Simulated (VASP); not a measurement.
Zn4Te3O:

```
Zn Te O
1.0
    -2.91667    2.99881    5.54021
     2.96527   -2.99682    5.56422
     2.83962    2.91977   -5.53919
Zn Te O
4 3 1
Direct
  0.65624 0.70785 0.57830
  0.09457 0.12290 0.40535
  0.30498 0.90018 0.01942
  0.90827 0.29005 0.99889
  0.48515 0.50833 0.00477
  0.25009 0.77358 0.50579
  0.75387 0.25515 0.53074
  0.00331 0.00889 0.01102
```

The cell was built by a generator and needn't be a form met in nature.

* Program: VASP 6.6.1
* Task: relaxation of cell and atoms
* Functional: PBE
* Potentials or basis: VASP PAW PBE potentials, release 64 (Zn, Te, O)
* Cutoff: 520 eV
* k mesh: 6 × 6 × 6
* Occupations: gaussian, width 0.15 eV
* Spin: no spin polarisation

At the start: pressure 1.8 GPa; volume 23.84 Å³/atom.

Task: How do energy, volume and symmetry change on relaxing?

Result: Over 20 steps the energy falls by 71.5 meV/atom and the volume is 24.04 Å³/atom (+0.8 %); space group I-42m (No. 121, to 0.05 Å).

Step by step:
```csv
step,energy change (eV),largest force (eV/Å),pressure (GPa),volume (Å³)
1,0.0000,1.3939,1.78,190.72
2,-0.3633,0.5897,-1.23,198.10
3,-0.3859,0.4228,-1.99,200.78
4,-0.5156,0.2742,-0.43,193.55
5,-0.5260,0.2626,0.46,190.58
6,-0.5263,0.2572,0.32,190.96
7,-0.5484,0.1827,0.08,191.64
8,-0.5507,0.1789,0.10,191.90
9,-0.5507,0.1801,0.13,191.96
10,-0.5579,0.1104,-0.08,192.84
11,-0.5604,0.1020,-0.31,193.79
12,-0.5655,0.0840,0.02,192.34
13,-0.5658,0.0856,0.15,192.06
14,-0.5683,0.0662,0.09,192.38
15,-0.5688,0.0922,0.01,192.69
16,-0.5703,0.0520,-0.09,193.07
17,-0.5703,0.0437,-0.21,193.24
18,-0.5712,0.0648,0.07,192.17
19,-0.5713,0.0581,0.01,192.37
20,-0.5718,0.0181,-0.02,192.29
```

Final structure:
```
CELL_PARAMETERS angstrom
-2.91057 2.91369 5.66550
2.91544 -2.90986 5.66741
2.91139 2.91006 -5.66437
ATOMIC_POSITIONS crystal
Zn 0.68614 0.70147 0.60468
Zn 0.08742 0.10281 0.40971
Zn 0.30319 0.91191 0.00637
Zn 0.90245 0.31682 0.00674
Te 0.49476 0.50750 0.00625
Te 0.24446 0.75874 0.50709
Te 0.74268 0.25901 0.50562
O 0.99538 0.00865 0.00783
```

Time and hardware: the PBE cell relaxation behind this (8 atoms in its input) took 21 min of wall time on 8 MPI ranks of Intel Xeon Platinum 8488C (Sapphire Rapids). Command: `mpirun -np 8 vasp_std > vasp.out`. The host was shared, so the time is rough.

Checking the settings:

There is a warning in the output of the VASP run above:

```
You have a (more or less) 'small supercell' and for smaller cells
it is recommended to use the reciprocal-space projection scheme!
The real-space optimization is not efficient for small cells and it
is also less accurate ...
Therefore, set LREAL=.FALSE. in the INCAR file.
```

LREAL = Auto evaluates the projectors on a real-space grid. That approximation is meant to save time in large cells, and LREAL = .FALSE. avoids its error.

So the calculation was run again with this line in the INCAR, all else as before:

```
LREAL = .FALSE.
```

The warning no longer appears.

|  | first run | second run |
| --- | --- | --- |
| relaxed volume per atom (Å³) | 24.04 | 24.03 |
| gap on the k mesh (eV) | 0.31 | 0.31 |

Here the values hardly move, which could only be known by checking.

Both runs used VASP 6.6.1, the later one in a build with local bug fixes. The second took 83 min on one core of an Intel Xeon 6975P-C, on a shared host.
